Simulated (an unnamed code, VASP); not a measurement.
# AlN: VASP beside the unnamed code

One calculation is typed for both programs; each brings its own data sets. How far apart do they land? The cell is taken from a series of runs on this material, whose earlier steps may have relaxed, scaled, displaced or heated it; both programs get it as it stands.

Main program and level: unnamed code; plane waves, with VASP 6.6.1 beside it; G0W0 gap at HSE06 form with 5 % exact exchange, screening 0.2078 1/A.

## (1) Starting point

It takes space group P6_3mc (No. 186, hexagonal). Conventional cell: a = 3.113 Å, b = 3.113 Å, c = 4.981 Å, α = 90.00°, β = 90.00°, γ = 120.00°. Nearest to Al lie 4 N at 1.89 Å. Nearest to N lie 4 Al at 1.89 Å. Farther neighbours and most contacts between anions are not listed.

As a file:

```
Al N
1.0
     3.11300    0.00000    0.00000
    -1.55650    2.69594    0.00000
     0.00000    0.00000    4.98100
Al N
2 2
Direct
  0.33333 0.66667 0.00000
  0.66667 0.33333 0.50000
  0.33333 0.66667 0.38000
  0.66667 0.33333 0.88000
```

## (2) VASP: G0W0 gap, HSE06 form with 5 % exact exchange, screening 0.2078 1/A

Quasiparticle shifts depend on high empty states and on the cores, so they are the hardest test of two PAW sets.

Lines of VASP's logs that name or quote its potential files are left out.

The run reads the wave functions of an earlier VASP run, which isn't shown here.

INCAR reads:

```
SYSTEM = AlN
PREC = Accurate
ENCUT = 450
ISMEAR = 0
SIGMA = 0.01
LREAL = .FALSE.
LHFCALC = .TRUE.
AEXX = 0.25
GGA = PE
HFSCREEN = 0.2
LASPH = .TRUE.
NBANDS = 184
PRECFOCK = Fast
ALGO = EVGW0
NELMGW = 1
ENCUTGW = 150
NOMEGA = 64
NBANDSGW = 16
LWAVE = .FALSE.
LCHARG = .FALSE.
```

POSCAR reads:

```
AlN
1.0
    3.1130000000      0.0000000000      0.0000000000
   -1.5565000000      2.6959370820      0.0000000000
    0.0000000000      0.0000000000      4.9810000000
Al N
2 2
Direct
    0.3333333333      0.6666666667      0.0000000000
    0.6666666667      0.3333333333      0.5000000000
    0.3333333333      0.6666666667      0.3800000000
    0.6666666667      0.3333333333      0.8800000000
```

KPOINTS reads:

```
Automatic mesh
0
Gamma
9 9 4
0 0 0
```

Potentials, in the order of the species: Al_GW and N_GW (PBE family, release 64).

The run is started by

```bash
$ mpirun -np 8 vasp_std
```

Numbers of over 12 decimals in the logs are rounded to 6 here.

Output:

```text
[banner, memory and clock lines left out]
running    8 mpi-ranks, on    1 nodes
 distrk:  each k-point on    8 cores,    1 groups
 distr:  one band on    1 cores,    8 groups

 POSCAR found type information on POSCAR AlN
 POSCAR found :  2 types and       4 ions
|                                                                             |
|           W    W    AA    RRRRR   N    N  II  N    N   GGGG   !!!           |
|           W    W   A  A   R    R  NN   N  II  NN   N  G    G  !!!           |
|           W    W  A    A  R    R  N N  N  II  N N  N  G       !!!           |
|           W WW W  AAAAAA  RRRRR   N  N N  II  N  N N  G  GGG   !            |
|           WW  WW  A    A  R   R   N   NN  II  N   NN  G    G                |
|           W    W  A    A  R    R  N    N  II  N    N   GGGG   !!!           |
|                                                                             |
|     For optimal performance we recommend to set                             |
|       NCORE = 2 up to number-of-cores-per-socket                            |
|     NCORE specifies how many cores store one orbital (NPAR=cpu/NCORE).      |
|     This setting can greatly improve the performance of VASP for DFT.       |
|     The default, NCORE=1 might be grossly inefficient on modern             |
|     multi-core architectures or massively parallel machines. Do your [...]  |
|     Unfortunately you need to use the default for GW and RPA                |
|     calculations (for HF NCORE is supported but not extensively tested      |
|     yet).                                                                   |
|                                                                             |

|                                                                             |
|           W    W    AA    RRRRR   N    N  II  N    N   GGGG   !!!           |
|           W    W   A  A   R    R  NN   N  II  NN   N  G    G  !!!           |
|           W    W  A    A  R    R  N N  N  II  N N  N  G       !!!           |
|           W WW W  AAAAAA  RRRRR   N  N N  II  N  N N  G  GGG   !            |
|           WW  WW  A    A  R   R   N   NN  II  N   NN  G    G                |
|           W    W  A    A  R    R  N    N  II  N    N   GGGG   !!!           |
|                                                                             |
|     The default for ENCUTGWSOFT is different in this version of VASP.       |
|     please manually set ENCUTGWSOFT =150 in the INCAR file.                 |
|                                                                             |

 LDA part: xc-table for (Slater+PW92), standard interpolation
 found WAVECAR, reading the header
 POSCAR, INCAR and KPOINTS ok, starting setup
 FFT: planning ... GRIDC
 FFT: planning ... GRID_SOFT
 FFT: planning ... GRID
 reading WAVECAR
 the WAVECAR file was read successfully
 initial charge from wavefunction

 The Fermi energy was updated, please check that it is located mid-gap
 values below the HOMO (VB) or above the LUMO (CB) will cause erroneous energies
 E-fermi :   6.9695

 calculate exact exchange contribution
 the WAVEDER file was read successfully
energies w=
    0.000    0.000    0.594    0.000    1.186    0.000    1.776    0.000
    2.362    0.000    2.943    0.000    3.517    0.000    4.086    0.000
    4.647    0.000    5.201    0.000    5.747    0.000    6.285    0.000
    6.816    0.000    7.340    0.000    7.857    0.000    8.368    0.000
    8.874    0.000    9.376    0.000    9.873    0.000   10.368    0.000
   10.861    0.000   11.354    0.000   11.846    0.000   12.340    0.000
   12.837    0.000   13.337    0.000   13.843    0.000   14.356    0.000
   14.877    0.000   15.408    0.000   15.951    0.000   16.507    0.000
   17.080    0.000   17.672    0.000   18.285    0.000   18.922    0.000
   19.587    0.000   20.283    0.000   21.016    0.000   21.789    0.000
   22.610    0.000   23.485    0.000   24.422    0.000   25.430    0.000
   26.521    0.000   27.708    0.000   29.009    0.000   30.441    0.000
   32.032    0.000   33.811    0.000   35.818    0.000   38.102    0.000
   40.730    0.000   43.787    0.000   47.392    0.000   51.708    0.000
   56.970    0.000   63.525    0.000   71.913    0.000   83.018    0.000
   98.394    0.000  121.053    0.000  157.698    0.000  226.868    0.000
 responsefunction array rank=     184
 LDA part: xc-table for (Slater+PW92), standard interpolation

 allocating   8 responsefunctions rank=   184
 shmem allocating  64 responsefunctions rank=   184
 response function shared by NCSHMEM nodes    1
 Doing            8  frequencies on each core in blocks of           64
NQ=   1    0.0000    0.0000    0.0000,
|.........|.........|.........|.........|.........|.........|.........|.........
 performed       1124000 updates of chi_q(r,r)
 total number of BLAS operations        227.40 Gflops
NQ=   2    0.1111    0.0000    0.0000,
|.........|.........|.........|.........|.........|.........|.........|.........
 performed       3060000 updates of chi_q(r,r)
 total number of BLAS operations        659.54 Gflops
NQ=   3    0.2222    0.0000    0.0000,
|.........|.........|.........|.........|.........|.........|.........|.........
[...]
|.........|.........|.........|.........|.........|.........|.........|.........
 performed      15842000 updates of chi_q(r,r)
 total number of BLAS operations       3681.36 Gflops
[... 6 lines left out ...]
 performed      19926000 updates of chi_q(r,r)
 total number of BLAS operations       4671.25 Gflops
NQ=  11    0.3333    0.2222    0.0000,
|.........|.........|.........|.........|.........|.........|.........|.........
 performed      22392000 updates of chi_q(r,r)
 total number of BLAS operations       5303.57 Gflops
NQ=  12    0.3333    0.3333    0.0000,
|.........|.........|.........|.........|.........|.........|.........|.........
 performed      23716000 updates of chi_q(r,r)
 total number of BLAS operations       5658.43 Gflops
NQ=  13    0.0000    0.0000    0.2500,
|.........|.........|.........|.........|.........|.........|.........|.........
 performed      24911000 updates of chi_q(r,r)
 total number of BLAS operations       5961.33 Gflops
NQ=  14    0.1111    0.0000    0.2500,
|.........|.........|.........|.........|.........|.........|.........|.........
 performed      27095000 updates of chi_q(r,r)
 total number of BLAS operations       6448.65 Gflops
NQ=  15    0.2222    0.0000    0.2500,
|.........|.........|.........|.........|.........|.........|.........|.........
 performed      29279000 updates of chi_q(r,r)
 total number of BLAS operations       6953.63 Gflops
NQ=  16    0.3333    0.0000    0.2500,
|.........|.........|.........|.........|.........|.........|.........|.........
 performed      31463000 updates of chi_q(r,r)
 total number of BLAS operations       7488.76 Gflops
NQ=  17    0.4444    0.0000    0.2500,
|.........|.........|.........|.........|.........|.........|.........|.........
 performed      33647000 updates of chi_q(r,r)
 total number of BLAS operations       8023.89 Gflops
NQ=  18    0.1111    0.1111    0.2500,
|.........|.........|.........|.........|.........|.........|.........|.........
 performed      36043000 updates of chi_q(r,r)
 total number of BLAS operations       8571.38 Gflops
NQ=  19    0.2222    0.1111    0.2500,
|.........|.........|.........|.........|.........|.........|.........|.........
 performed      38863000 updates of chi_q(r,r)
 total number of BLAS operations       9246.60 Gflops
NQ=  20    0.3333    0.1111    0.2500,
|.........|.........|.........|.........|.........|.........|.........|.........
 performed      41683000 updates of chi_q(r,r)
 total number of BLAS operations       9945.45 Gflops
NQ=  21    0.4444    0.1111    0.2500,
|.........|.........|.........|.........|.........|.........|.........|.........
 performed      44079000 updates of chi_q(r,r)
 total number of BLAS operations      10559.65 Gflops
NQ=  22    0.2222    0.2222    0.2500,
|.........|.........|.........|.........|.........|.........|.........|.........
 performed      46475000 updates of chi_q(r,r)
 total number of BLAS operations      11160.20 Gflops
NQ=  23    0.3333    0.2222    0.2500,
|.........|.........|.........|.........|.........|.........|.........|.........
 performed      49295000 updates of chi_q(r,r)
 total number of BLAS operations      11875.02 Gflops
NQ=  24    0.3333    0.3333    0.2500,
|.........|.........|.........|.........|.........|.........|.........|.........
 performed      50749000 updates of chi_q(r,r)
 total number of BLAS operations      12251.92 Gflops
NQ=  25    0.0000    0.0000    0.5000,
|.........|.........|.........|.........|.........|.........|.........|.........
 performed      51873000 updates of chi_q(r,r)
 total number of BLAS operations      12536.91 Gflops
NQ=  26    0.1111    0.0000    0.5000,
|.........|.........|.........|.........|.........|.........|.........|.........
 performed      53809000 updates of chi_q(r,r)
 total number of BLAS operations      13038.95 Gflops
NQ=  27    0.2222    0.0000    0.5000,
|.........|.........|.........|.........|.........|.........|.........|.........
 performed      55745000 updates of chi_q(r,r)
 total number of BLAS operations      13508.08 Gflops
NQ=  28    0.3333    0.0000    0.5000,
|.........|.........|.........|.........|.........|.........|.........|.........
 performed      57681000 updates of chi_q(r,r)
 total number of BLAS operations      13955.89 Gflops
NQ=  29    0.4444    0.0000    0.5000,
|.........|.........|.........|.........|.........|.........|.........|.........
 performed      59617000 updates of chi_q(r,r)
 total number of BLAS operations      14435.87 Gflops
NQ=  30    0.1111    0.1111    0.5000,
|.........|.........|.........|.........|.........|.........|.........|.........
 performed      61659000 updates of chi_q(r,r)
 total number of BLAS operations      14919.36 Gflops
NQ=  31    0.2222    0.1111    0.5000,
|.........|.........|.........|.........|.........|.........|.........|.........
 performed      64125000 updates of chi_q(r,r)
 total number of BLAS operations      15503.19 Gflops
NQ=  32    0.3333    0.1111    0.5000,
|.........|.........|.........|.........|.........|.........|.........|.........
 performed      66591000 updates of chi_q(r,r)
 total number of BLAS operations      16114.49 Gflops
NQ=  33    0.4444    0.1111    0.5000,
|.........|.........|.........|.........|.........|.........|.........|.........
 performed      68633000 updates of chi_q(r,r)
 total number of BLAS operations      16620.73 Gflops
NQ=  34    0.2222    0.2222    0.5000,
|.........|.........|.........|.........|.........|.........|.........|.........
 performed      70675000 updates of chi_q(r,r)
 total number of BLAS operations      17126.97 Gflops
NQ=  35    0.3333    0.2222    0.5000,
|.........|.........|.........|.........|.........|.........|.........|.........
 performed      73141000 updates of chi_q(r,r)
 total number of BLAS operations      17738.27 Gflops
NQ=  36    0.3333    0.3333    0.5000,
|.........|.........|.........|.........|.........|.........|.........|.........
 performed      74465000 updates of chi_q(r,r)
 total number of BLAS operations      18081.59 Gflops
 resolving degeneracies of screened two electron integrals

 calculate QP shifts <psi_nk| G(iteration)W_0 |psi_nk>: iteration 1
 entering main loop
```

OUTCAR, selected parts (step 2):

```text
ion  position               nearest neighbor table
   1  0.333  0.667  0.000-   3 1.89   4 1.89   4 1.89   4 1.89
   2  0.667  0.333  0.500-   4 1.89   3 1.89   3 1.89   3 1.89
   3  0.333  0.667  0.380-   1 1.89   2 1.89   2 1.89   2 1.89
   4  0.667  0.333  0.880-   2 1.89   1 1.89   1 1.89   1 1.89

  LATTYP: Found a hexagonal cell.
 ALAT       =     3.1130000000
 C/A-ratio  =     1.6000642467

 Subroutine GETGRP returns: Found 12 space group operations
 (whereof  6 operations were pure point group operations)

The static configuration has the point symmetry C_3v.
 The point group associated with its full space group is C_6v.

 Found     36 irreducible k-points:

   k-points           NKPTS =     36   k-points in BZ     NKDIM =    324   number of bands    NBANDS=    184

   dimension x,y,z NGX =    24 NGY =   24 NGZ =   36
   dimension x,y,z NGXF=    48 NGYF=   48 NGZF=   72

   ENCUT  =  450.0 eV  33.07 Ry    5.75 a.u.   5.38  5.38  8.62*2*pi/ulx,y,z

   NELECT =      16.0000    total number of electrons

  energy-cutoff  :      450.00
  volume of cell :       41.80
      direct lattice vectors                 reciprocal lattice vectors
     3.113000000  0.000000000  0.000000000     0.321233537  0.185464269  0.000000000
    -1.556500000  2.695937082  0.000000000     0.000000000  0.370928538  0.000000000
     0.000000000  0.000000000  4.981000000     0.000000000  0.000000000  0.200762899

 k-points in reciprocal lattice and weights: Automatic mesh
   0.00000000  0.00000000  0.00000000       0.003
   0.11111111  0.00000000  0.00000000       0.019
   0.22222222  0.00000000  0.00000000       0.019
   0.33333333  0.00000000  0.00000000       0.019
   0.44444444  0.00000000  0.00000000       0.019
   0.11111111  0.11111111  0.00000000       0.019
   0.22222222  0.11111111  0.00000000       0.037
   0.33333333  0.11111111  0.00000000       0.037
   0.44444444  0.11111111  0.00000000       0.019
[...]
0.33333333  0.22222222  0.50000000       0.037
   0.33333333  0.33333333  0.50000000       0.006

 E-fermi :   6.9695

 QP shifts <psi_nk| G(iteration)W_0 |psi_nk>: iteration 1
 for sc-GW calculations column KS-energies equals QP-energies in previous step
 and V_xc(KS)=  KS-energies - (<T + V_ion + V_H > + <T+V_H+V_ion>^1  + <V_x>^1)
 k-point   1 :       0.0000    0.0000    0.0000
  band No.  KS-energies  QP-energies   sigma(KS)   V_xc(KS)     V^pw_x(r,r')   Z            occupation Imag(sigma)
    ...
      5       3.2538       2.8790     -17.7440     -17.2774     -20.5993       0.8035       2.0000       0.0520
      6       3.9775       3.6495     -18.0752     -17.6690     -20.7933       0.8073       2.0000       0.0494
      7       3.9775       3.6495     -18.0752     -17.6690     -20.7933       0.8073       2.0000       0.0494
      8       4.1722       3.8662     -18.1390     -17.7598     -20.8455       0.8071       2.0000       0.0489
      9       9.7668      10.3191     -11.2067     -11.8660      -7.5604       0.8377       0.0000      -0.0473
     10      12.3214      12.8880      -9.6438     -10.3166      -5.5814       0.8421       0.0000      -0.0565
     11      16.6522      17.2504     -11.9006     -12.6594      -6.8052       0.7883       0.0000      -0.1019
     12      16.9638      17.4778      -8.5249      -9.1437      -3.9121       0.8306       0.0000      -0.0782
    ...

 k-point   2 :       0.1111    0.0000    0.0000
  band No.  KS-energies  QP-energies   sigma(KS)   V_xc(KS)     V^pw_x(r,r')   Z            occupation Imag(sigma)
    ...
      5       3.0408       2.6500     -17.5770     -17.0898     -20.4541       0.8023       2.0000       0.0525
      6       3.2721       2.9085     -17.5493     -17.0974     -20.2943       0.8046       2.0000       0.0507
      7       3.9458       3.6159     -18.0858     -17.6769     -20.8188       0.8066       2.0000       0.0497
      8       4.0953       3.7835     -18.1012     -17.7145     -20.8218       0.8062       2.0000       0.0491
      9      10.4751      11.0591     -11.6175     -12.3184      -7.9433       0.8332       0.0000      -0.0479
     10      12.9648      13.5575      -9.9612     -10.6686      -5.8316       0.8377       0.0000      -0.0581
     11      15.8603      16.3884     -10.2745     -10.9259      -5.5164       0.8108       0.0000      -0.0859
     12      16.0244      16.5349      -9.2698      -9.8896      -4.6318       0.8237       0.0000      -0.0797
    ...

 k-point   3 :       0.2222    0.0000    0.0000
  band No.  KS-energies  QP-energies   sigma(KS)   V_xc(KS)     V^pw_x(r,r')   Z            occupation Imag(sigma)
    ...
      5       1.9115       1.4867     -16.8984     -16.3665     -19.8707       0.7986       2.0000       0.0591
      6       2.5980       2.1775     -17.2931     -16.7680     -20.2288       0.8008       2.0000       0.0544
      7       3.8010       3.4598     -18.0223     -17.5989     -20.7861       0.8058       2.0000       0.0502
      8       3.8100       3.4777     -17.9115     -17.4988     -20.6688       0.8052       2.0000       0.0496
      9      11.6538      12.2475     -11.4245     -12.1407      -7.5336       0.8289       0.0000      -0.0541
     10      13.4761      14.0075      -9.2089      -9.8414      -4.9791       0.8401       0.0000      -0.0620
     11      14.1339      14.6509      -9.9558     -10.5833      -5.5329       0.8240       0.0000      -0.0721
     12      15.7096      16.3108     -10.2840     -11.0175      -5.6828       0.8196       0.0000      -0.0762
    ...

 k-point   4 :       0.3333    0.0000    0.0000
  band No.  KS-energies  QP-energies   sigma(KS)   V_xc(KS)     V^pw_x(r,r')   Z            occupation Imag(sigma)
    ...
      5       0.6162       0.1450     -16.3592     -15.7629     -19.5963       0.7902       2.0000       0.0702
      6       2.1832       1.7393     -17.0743     -16.5188     -20.0723       0.7991       2.0000       0.0565
      7       3.2363       2.8643     -17.4387     -16.9755     -20.2401       0.8033       2.0000       0.0509
      8       3.6024       3.2465     -17.9141     -17.4718     -20.7098       0.8047       2.0000       0.0507
      9      11.8369      12.3264      -9.4287     -10.0120      -5.4341       0.8392       0.0000      -0.0572
     10      12.3240      12.7895      -9.1896      -9.7451      -5.0919       0.8380       0.0000      -0.0613
     11      13.7178      14.3184     -10.5810     -11.3048      -6.3185       0.8298       0.0000      -0.0633
     12      16.2556      16.8853     -10.7732     -11.5483      -6.0498       0.8124       0.0000      -0.0812
    ...

[... 4 further parts left out ...]
```

## Correction: the share of exact exchange, and the frequency grid

The two programs did not start from the same functional. The comparison was meant to have 5 % exact exchange, as the headings say and as the unnamed code was given, but the INCAR of VASP's run of step 2 has AEXX = 0.25. That is a valid input, so VASP had no reason to object, and the first comparison says nothing about the programs. The ground state, the empty bands and the GW step all have to be run again with the right share.

The frequency grid is coarse too. The input set NOMEGA = 64 and nothing else about the grid, which reaches 227 eV with a spacing of 0.50 eV near 10 eV. A coarse grid also brings a wide broadening, because the default CSHIFT goes as OMEGAMAX/NOMEGA, and that shifts the quasiparticle levels.

The cure is more frequencies, with the end of the grid's dense part (OMEGAMAX) set by hand. CSHIFT is fixed as well, or the broadening would change with every grid. After a fresh ground state and empty bands, the GW step runs with these changes:

```diff
-AEXX = 0.25
+AEXX = 0.05
-HFSCREEN = 0.2
+HFSCREEN = 0.2078
-NOMEGA = 64
+NOMEGA = 384
+KPAR = 2
+MAXMEM = 1400
+OMEGAMAX = 30
+CSHIFT = 0.2
```

MAXMEM only caps each rank's memory and KPAR shares the k points among the ranks. Started by `mpirun -np 16 vasp_std`, it gives these band edges in OUTCAR:

```text
 k-point   1 :       0.0000    0.0000    0.0000
  band No.  KS-energies  QP-energies   sigma(KS)   V_xc(KS)     V^pw_x(r,r')   Z            occupation Imag(sigma)
    ...
      8       4.9263       4.1785     -17.9972     -17.0456     -20.8152       0.7858       2.0000       0.0171
      9       9.4046      10.1096     -11.5181     -12.3774      -7.8253       0.8205       0.0000      -0.0371
```

All runs of the test:

| run | NOMEGA | OMEGAMAX (eV) | CSHIFT (eV) | spacing near 10 eV (eV) | gap (eV) |
| --- | --- | --- | --- | --- | --- |
| first run | 64 | default | default | 0.50 | 6.453 |
| with AEXX mended | 64 | default | default | 0.46 | 5.943 |
| test | 192 | 30 | 0.4 | 0.30 | 5.939 |
| test | 192 | 30 | 0.2 | 0.30 | 5.932 |
| rerun | 384 | 30 | 0.2 | 0.15 | 5.931 |

Doubling the grid from 192 to 384 points moves the gap by 1 meV. Halving the broadening from 0.4 to 0.2 eV moves it by 7 meV. So the frequency integration is now good to about 0.02 eV. The first run was on 8 MPI ranks of Intel Xeon Platinum 8375C at 2.90GHz (Ice Lake), shared host. The new runs used another build of VASP 6.6.1, on 16 MPI ranks of AMD EPYC (Zen 3) in a virtual machine, shared host.

The quasiparticle gap on this mesh is 5.93 eV, not 6.45 eV: the first set-up put it 0.52 eV (9 %) too high. The reruns keep the bands, response cutoff and k mesh of the first, so they say nothing about convergence in those.

(Continued in part 2 of 2.)

[Lines on the potential files, build, host, timing and source positions are cut from VASP's logs without a mark.]

[Logs are printed without paths, hosts, clocks, repeated set-up lines and the standing remarks that a program may print on its own settings, such as how far it seeks lower states.]

[Hosts, paths, dates, database ids (printed as entryN), source tags and the programs' standing remarks are cut or masked in the printed files.]
